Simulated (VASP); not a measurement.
Input of a VASP 6.6.1 run:

Contents of INCAR:

```
PREC = Accurate ; ENCUT = 600
EDIFF = 1E-6 ; ISMEAR = 0
SIGMA = 0.01 ; LREAL = F
LASPH = T ; NELM = 120
ALGO = Normal ; ISIF = 2
LWAVE = F ; LCHARG = F
NBANDS = 15 ; GGA_COMPAT = F
```

KPOINTS

```
Automatic mesh
0
Gamma
  8 8 8
```

The input POSCAR:

```
MgS
1.0
    2.5860869286      2.5860869286      0.0000000000
   -2.5860869286      2.5860869286      0.0000000000
    0.0000000000      2.5860869286      2.5860869286
Mg S
1 1
Direct
    0.0000000000      0.0000000000      0.0000000000
    0.5000000000      0.5000000000      0.0000000000
```

Potentials or basis: VASP PAW LDA potentials, release 64 (Mg_sv, S).

Launch:

```sh
$ cat potpaw_LDA.64/Mg_sv/POTCAR potpaw_LDA.64/S/POTCAR > POTCAR
$ mpirun -np 1 vasp_std > vasp.out
```

**Question.** What does it give for the band gap on the k mesh?

**Answer.** 2.63 eV, indirect (least direct gap 3.66 eV).

**Question.** Predict the pressure.

**Answer.** -2.0 GPa.

Caveat: the cutoff is under 1.25 times the usual one of these potentials, so pressure, stress and relaxed cells hold a basis-set (Pulay) error. As with any semilocal functional, this LDA gap is likely too small.

A second look at the settings:

A setting needs another look in the VASP run above. ENCUT = 600 eV leaves little margin over the default cutoff (ENMAX) of the Mg_sv potential. An incomplete basis shows most in the stress, where it acts as a false pressure (Pulay stress), and so also in a relaxed cell. The usual choice for stresses is about 1.3 times the largest ENMAX.

So the calculation was run again with this line in the INCAR, all else as before:

```
ENCUT = 650
```

|  | first run | second run |
| --- | --- | --- |
| pressure (GPa) | -1.99 | -2.13 |
| gap on the k mesh (eV) | 2.63 | 2.63 |

Here the changes are small in absolute terms, which could only be known by checking.

Both runs used VASP 6.6.1, the later one in a build with local bug fixes that don't change this comparison. The second took 7.4 s on one core of an Intel Xeon 6975P-C, on a shared host.
